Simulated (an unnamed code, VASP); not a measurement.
# Cross-check of SnH5CN2Cl3 between VASP and the unnamed code

Aim: how closely do two programs agree when they are given the same cell, functional and k mesh? The cell is taken from a series of runs on this material, whose earlier steps may have relaxed, scaled, displaced or heated it; both programs get it as it stands.

Program: the unnamed code. Level of theory: plane waves, with VASP 6.6.1 beside it; G0W0 gap at PBE0 form with 40 % exact exchange. Results are calculated unless marked as measured.

## (1) The structure

It takes space group Amm2 (No. 38, orthorhombic). The conventional cell has a = 6.040 Å, b = 7.718 Å, c = 8.308 Å, α = 90.00°, β = 90.00°, γ = 90.00°. Nearest to Sn lie 6 Cl at 2.74 to 3.03 Å. Nearest to H lie 1 N at 1.02 Å. Nearest to H lie 1 N at 1.01 Å. Nearest to H lie 1 C at 1.09 Å. C has 1 H at 1.09 Å and 2 N at 1.31 Å nearest. N has 2 H at 1.01 to 1.02 Å and 1 C at 1.31 Å nearest. Farther neighbours and most contacts between anions are not listed.

## (2) VASP: G0W0 gap, PBE0 form with 40 % exact exchange

Quasiparticle shifts depend on high empty states and on the cores, so they are the hardest test of two PAW sets.

Lines of VASP's logs that name or quote its potential files are left out.

The run reads the wave functions of an earlier VASP run, which isn't shown here.

INCAR

```
SYSTEM = SnH5CN2Cl3
PREC = Accurate
ENCUT = 450
ISMEAR = 0
SIGMA = 0.01
LREAL = .FALSE.
LHFCALC = .TRUE.
AEXX = 0.25
GGA = PE
LASPH = .TRUE.
NBANDS = 834
PRECFOCK = Fast
ALGO = EVGW0
NELMGW = 1
ENCUTGW = 150
NOMEGA = 64
NBANDSGW = 35
LWAVE = .FALSE.
LCHARG = .FALSE.
```

POSCAR

```
SnH5CN2Cl3
1.0
    6.0404870000      0.0000000000      0.0000000000
    0.0000000000      3.8591910000      4.1538850000
    0.0000000000     -3.8591910000      4.1538850000
Sn H C N Cl
1 5 1 2 3
Direct
    0.5000000000      0.3722510000      0.3722510000
    0.2054960000      0.7255080000      0.7255080000
    0.7945040000      0.7255080000      0.7255080000
    0.3296830000      0.9161760000      0.9161760000
    0.6703170000      0.9161760000      0.9161760000
    0.0000000000      0.0533220000      0.0533220000
    0.0000000000      0.9217170000      0.9217170000
    0.1910860000      0.8475810000      0.8475810000
    0.8089140000      0.8475810000      0.8475810000
    0.5000000000      0.8558120000      0.3512150000
    0.5000000000      0.3512150000      0.8558120000
    0.0000000000      0.3939510000      0.3939510000
```

KPOINTS

```
Automatic mesh
0
Gamma
2 2 2
0 0 0
```

The projector-augmented-wave data sets are Sn_d_GW, H_GW, C_GW, N_GW and Cl_GW (PBE family, release 64).

The run is started by

```bash
$ export OMP_NUM_THREADS=4
$ mpirun -np 1 vasp_std
```

Numbers of over 12 decimals in the logs are rounded to 6 here.

What it wrote:

```text
[banner, memory and clock lines left out]
running    1 mpi-ranks, on    1 nodes
 distrk:  each k-point on    1 cores,    1 groups
 distr:  one band on    1 cores,    1 groups
 Offloading initialized ...    1 GPUs detected
 POSCAR found type information on POSCAR SnH C N Cl
 POSCAR found :  5 types and      12 ions
|                                                                             |
|           W    W    AA    RRRRR   N    N  II  N    N   GGGG   !!!           |
|           W    W   A  A   R    R  NN   N  II  NN   N  G    G  !!!           |
|           W    W  A    A  R    R  N N  N  II  N N  N  G       !!!           |
|           W WW W  AAAAAA  RRRRR   N  N N  II  N  N N  G  GGG   !            |
|           WW  WW  A    A  R   R   N   NN  II  N   NN  G    G                |
|           W    W  A    A  R    R  N    N  II  N    N   GGGG   !!!           |
|                                                                             |
|     The default for ENCUTGWSOFT is different in this version of VASP.       |
|     please manually set ENCUTGWSOFT =150 in the INCAR file.                 |
|                                                                             |

 LDA part: xc-table for (Slater+PW92), standard interpolation
 found WAVECAR, reading the header
 POSCAR, INCAR and KPOINTS ok, starting setup
 FFT: planning ... GRIDC
 FFT: planning ... GRID_SOFT
 FFT: planning ... GRID
 reading WAVECAR
 the WAVECAR file was read successfully
 initial charge from wavefunction

 The Fermi energy was updated, please check that it is located mid-gap
 values below the HOMO (VB) or above the LUMO (CB) will cause erroneous energies
 E-fermi :   1.5273

 calculate exact exchange contribution
 the WAVEDER file was read successfully
energies w=
    0.000    0.000    0.621    0.000    1.241    0.000    1.858    0.000
    2.471    0.000    3.079    0.000    3.681    0.000    4.276    0.000
    4.863    0.000    5.443    0.000    6.015    0.000    6.579    0.000
    7.135    0.000    7.683    0.000    8.225    0.000    8.760    0.000
    9.290    0.000    9.815    0.000   10.336    0.000   10.854    0.000
   11.370    0.000   11.885    0.000   12.401    0.000   12.917    0.000
   13.436    0.000   13.960    0.000   14.488    0.000   15.024    0.000
   15.567    0.000   16.122    0.000   16.688    0.000   17.268    0.000
   17.865    0.000   18.480    0.000   19.118    0.000   19.780    0.000
   20.470    0.000   21.193    0.000   21.952    0.000   22.753    0.000
   23.602    0.000   24.506    0.000   25.472    0.000   26.511    0.000
   27.633    0.000   28.853    0.000   30.186    0.000   31.652    0.000
   33.275    0.000   35.087    0.000   37.126    0.000   39.439    0.000
   42.091    0.000   45.166    0.000   48.775    0.000   53.074    0.000
   58.284    0.000   64.726    0.000   72.895    0.000   83.582    0.000
   98.148    0.000  119.140    0.000  151.947    0.000  210.303    0.000
 responsefunction array rank=     819
 LDA part: xc-table for (Slater+PW92), standard interpolation

 allocating  64 responsefunctions rank=   819
 shmem allocating  64 responsefunctions rank=   819
 response function shared by NCSHMEM nodes    1
 Doing            64  frequencies on each core in blocks of            64
NQ=   1    0.0000    0.0000    0.0000,
|.........|.........|.........|.........|.........|.........|.........|.........
 performed        698000 updates of chi_q(r,r)
 total number of BLAS operations       3750.38 Gflops
NQ=   2    0.5000    0.0000    0.0000,
|.........|.........|.........|.........|.........|.........|.........|.........
 performed       1396000 updates of chi_q(r,r)
 total number of BLAS operations       7436.93 Gflops
NQ=   3    0.0000    0.5000    0.0000,
|.........|.........|.........|.........|.........|.........|.........|.........
 performed       2211000 updates of chi_q(r,r)
 total number of BLAS operations      11739.35 Gflops
NQ=   4    0.5000    0.5000    0.0000,
|.........|.........|.........|.........|.........|.........|.........|.........
 performed       3026000 updates of chi_q(r,r)
 total number of BLAS operations      16041.78 Gflops
NQ=   5    0.0000    0.5000    0.5000,
|.........|.........|.........|.........|.........|.........|.........|.........
 performed       3724000 updates of chi_q(r,r)
 total number of BLAS operations      19728.32 Gflops
NQ=   6    0.5000    0.5000    0.5000,
|.........|.........|.........|.........|.........|.........|.........|.........
 performed       4422000 updates of chi_q(r,r)
 total number of BLAS operations      23451.28 Gflops
 resolving degeneracies of screened two electron integrals

 calculate QP shifts <psi_nk| G(iteration)W_0 |psi_nk>: iteration 1
 entering main loop
```

From OUTCAR (step 2):

```text
ion  position               nearest neighbor table
   1  0.500  0.372  0.372-  10 2.74  11 2.74
   2  0.205  0.726  0.726-   8 1.02
   3  0.795  0.726  0.726-   9 1.02
   4  0.330  0.916  0.916-   8 1.01
   5  0.670  0.916  0.916-   9 1.01
   6  0.000  0.053  0.053-   7 1.09
   7  0.000  0.922  0.922-   6 1.09   8 1.31   9 1.31
   8  0.191  0.848  0.848-   4 1.01   2 1.02   7 1.31
   9  0.809  0.848  0.848-   5 1.01   3 1.02   7 1.31
  10  0.500  0.856  0.351-   1 2.74
  11  0.500  0.351  0.856-   1 2.74
  12  0.000  0.394  0.394-

  LATTYP: Found a base centered orthorhombic cell.
 ALAT       =     7.7183820000
 B/A-ratio  =     1.0763616001
 C/A-ratio  =     0.7826105264

 Subroutine GETGRP returns: Found  4 space group operations
 (whereof  4 operations were pure point group operations)

The static configuration has the point symmetry C_2v.

 Found      6 irreducible k-points:

   k-points           NKPTS =      6   k-points in BZ     NKDIM =      8   number of bands    NBANDS=    834

   dimension x,y,z NGX =    42 NGY =   40 NGZ =   40
   dimension x,y,z NGXF=    84 NGYF=   80 NGZF=   80

   ENCUT  =  450.0 eV  33.07 Ry    5.75 a.u.  10.45  9.81  9.81*2*pi/ulx,y,z

   NELECT =      54.0000    total number of electrons

  energy-cutoff  :      450.00
  volume of cell :      193.67
      direct lattice vectors                 reciprocal lattice vectors
     6.040487000  0.000000000  0.000000000     0.165549566  0.000000000 -0.000000000
     0.000000000  3.859191000  4.153885000    -0.000000000  0.129560833  0.120369245
     0.000000000 -3.859191000  4.153885000     0.000000000 -0.129560833  0.120369245

 k-points in reciprocal lattice and weights: Automatic mesh
   0.00000000  0.00000000  0.00000000       0.125
   0.50000000  0.00000000  0.00000000       0.125
   0.00000000  0.50000000  0.00000000       0.250
   0.50000000  0.50000000  0.00000000       0.250
   0.00000000  0.50000000  0.50000000       0.125
   0.50000000  0.50000000  0.50000000       0.125

 E-fermi :   1.5273

 QP shifts <psi_nk| G(iteration)W_0 |psi_nk>: iteration 1
 for sc-GW calculations column KS-energies equals QP-energies in previous step
 and V_xc(KS)=  KS-energies - (<T + V_ion + V_H > + <T+V_H+V_ion>^1  + <V_x>^1)
 k-point   1 :       0.0000    0.0000    0.0000
  band No.  KS-energies  QP-energies   sigma(KS)   V_xc(KS)     V^pw_x(r,r')   Z            occupation Imag(sigma)
    ...
     24      -2.9777      -3.4112     -16.0233     -15.4579     -18.4425       0.7666       2.0000       0.0851
     25      -2.6918      -3.0927     -15.9797     -15.4532     -18.3778       0.7614       2.0000       0.0897
     26      -2.4618      -2.9482     -15.7033     -15.0653     -18.1299       0.7624       2.0000       0.0885
     27      -2.2698      -2.7645     -15.9215     -15.2719     -18.4143       0.7616       2.0000       0.0895
     28       4.7616       5.3989     -10.8484     -11.6549      -7.3080       0.7903       0.0000      -0.0819
     29       5.6215       5.7289      -7.9786      -8.1107      -4.4523       0.8133       0.0000      -0.0794
     30       6.2329       6.3396     -10.3094     -10.4475      -6.4253       0.7728       0.0000      -0.1074
     31       6.8615       6.8808      -8.5190      -8.5435      -4.8147       0.7907       0.0000      -0.0937
    ...

 k-point   2 :       0.5000    0.0000    0.0000
  band No.  KS-energies  QP-energies   sigma(KS)   V_xc(KS)     V^pw_x(r,r')   Z            occupation Imag(sigma)
    ...
     24      -2.5734      -3.0728     -15.5258     -14.8669     -17.9744       0.7579       2.0000       0.0899
     25      -2.3164      -2.7514     -16.6942     -16.1286     -19.1116       0.7691       2.0000       0.0817
     26      -2.3164      -2.7514     -16.6942     -16.1286     -19.1116       0.7691       2.0000       0.0817
     27      -1.7667      -2.1673     -15.5153     -14.9981     -17.1641       0.7746       2.0000       0.0761
     28       3.8794       3.9748      -9.3216      -9.4419      -5.8381       0.7936       0.0000      -0.0790
     29       4.8386       5.5317     -11.1534     -12.0346      -7.5214       0.7865       0.0000      -0.0834
     30       6.2931       6.4425      -8.7907      -8.9777      -5.0704       0.7996       0.0000      -0.0875
     31       6.7088       6.8249     -10.2068     -10.3579      -6.3159       0.7687       0.0000      -0.1020
    ...

 k-point   3 :       0.0000    0.5000    0.0000
  band No.  KS-energies  QP-energies   sigma(KS)   V_xc(KS)     V^pw_x(r,r')   Z            occupation Imag(sigma)
    ...
     24      -2.5663      -2.9666     -16.8939     -16.3749     -19.2987       0.7712       2.0000       0.0807
     25      -2.5528      -3.0499     -15.6002     -14.9469     -18.0226       0.7609       2.0000       0.0894
     26      -2.3593      -2.8612     -15.7600     -15.0998     -18.2426       0.7603       2.0000       0.0899
     27      -1.7037      -2.1088     -15.4636     -14.9465     -16.8929       0.7834       2.0000       0.0729
     28       3.9982       4.1087      -9.4931      -9.6333      -5.9265       0.7882       0.0000      -0.0794
     29       4.8301       5.5327     -11.2620     -12.1558      -7.6519       0.7861       0.0000      -0.0832
     30       5.7700       5.8675     -10.0881     -10.2135      -6.3544       0.7777       0.0000      -0.0995
     31       6.5250       6.6473     -10.1652     -10.3232      -6.3415       0.7738       0.0000      -0.0976
    ...

 k-point   4 :       0.5000    0.5000    0.0000
  band No.  KS-energies  QP-energies   sigma(KS)   V_xc(KS)     V^pw_x(r,r')   Z            occupation Imag(sigma)
    ...
     24      -2.6641      -3.0509     -17.4496     -16.9525     -19.8159       0.7780       2.0000       0.0738
     25      -2.4720      -2.9749     -15.6614     -14.9998     -18.1215       0.7601       2.0000       0.0894
     26      -2.2092      -2.6932     -16.0644     -15.4305     -18.5187       0.7635       2.0000       0.0873
     27      -0.8275      -1.2246     -15.4649     -14.9597     -16.6122       0.7858       2.0000       0.0654
     28       3.4004       3.4707      -8.9225      -9.0107      -5.5103       0.7980       0.0000      -0.0756
     29       3.7435       3.8346      -9.2096      -9.3237      -5.6877       0.7981       0.0000      -0.0772
     30       4.9783       5.7592     -11.5761     -12.5515      -7.9150       0.8006       0.0000      -0.0825
     31       6.1955       6.3098      -9.8505      -9.9956      -6.1395       0.7876       0.0000      -0.0921
    ...

[... 2 further parts left out ...]
```

## Correction: the share of exact exchange, and the frequency grid

The two programs did not start from the same functional. The comparison was meant to have 40 % exact exchange, as the headings say and as the unnamed code was given, but the INCAR of VASP's run of step 2 has AEXX = 0.25. That is a valid input, so VASP had no reason to object, and the first comparison says nothing about the programs. The ground state, the empty bands and the GW step all have to be run again with the right share.

The frequency grid is coarse too. The input set NOMEGA = 64 and nothing else about the grid, which reaches 210 eV with a spacing of 0.52 eV near 10 eV. Unless CSHIFT is set, fewer frequencies also mean a wider broadening of the response, and a wide broadening shifts the quasiparticle levels.

The cure is more frequencies, with the end of the grid's dense part (OMEGAMAX) set by hand. CSHIFT is fixed as well, or the broadening would change with every grid. After a fresh ground state and empty bands, the GW step runs with these changes:

```diff
-AEXX = 0.25
+AEXX = 0.4
-NBANDS = 834
+NBANDS = 836
-NOMEGA = 64
+NOMEGA = 384
+MAXMEM = 1400
+OMEGAMAX = 30
+CSHIFT = 0.2
```

MAXMEM only caps each rank's memory. NBANDS is rounded up to a multiple of the ranks. Started by `mpirun -np 22 vasp_std`, it gives these band edges in OUTCAR:

```text
 k-point   6 :       0.5000    0.5000    0.5000
  band No.  KS-energies  QP-energies   sigma(KS)   V_xc(KS)     V^pw_x(r,r')   Z            occupation Imag(sigma)
    ...
     27      -0.3867      -0.4807     -15.5318     -15.4175     -16.1898       0.8218       2.0000       0.0033
     28       3.3029       3.1692      -8.1241      -7.9643      -4.9457       0.8369       0.0000      -0.0392
```

One finer run alone wouldn't show convergence, so it is part of a series:

| run | NOMEGA | OMEGAMAX (eV) | CSHIFT (eV) | spacing near 10 eV (eV) | gap (eV) |
| --- | --- | --- | --- | --- | --- |
| first run | 64 | default | default | 0.52 | 3.191 |
| with AEXX mended | 64 | default | default | 0.55 | 3.664 |
| test | 192 | 30 | 0.4 | 0.30 | 3.663 |
| test | 192 | 30 | 0.2 | 0.30 | 3.656 |
| rerun | 384 | 30 | 0.2 | 0.15 | 3.650 |

Doubling the grid from 192 to 384 points moves the gap by 6 meV. Halving the broadening from 0.4 to 0.2 eV moves it by 8 meV. That leaves about 0.02 eV of doubt from the frequency integration. The first run was on 1 × NVIDIA H100 80GB HBM3 (shared with other runs) with 1 MPI rank × 4 threads of AMD EPYC 7R13 (Zen 3), shared host. The new runs used another build of VASP 6.6.1, on 22 MPI ranks of AMD EPYC (Zen 4) in a virtual machine, shared host.

The quasiparticle gap on this mesh is 3.65 eV, not 3.19 eV: the first set-up put it 0.46 eV (13 %) too low. The reruns keep the bands, response cutoff and k mesh of the first, so they say nothing about convergence in those.

(Part 1 of 2 ends here.)

[Lines on the potential files, build, host, timing and source positions are cut from VASP's logs without a mark.]

[Logs are printed without paths, hosts, clocks, repeated set-up lines and the standing remarks that a program may print on its own settings, such as how far it seeks lower states.]

[Hosts, paths, dates, database ids (printed as entryN), source tags and the programs' standing remarks are cut or masked in the printed files.]
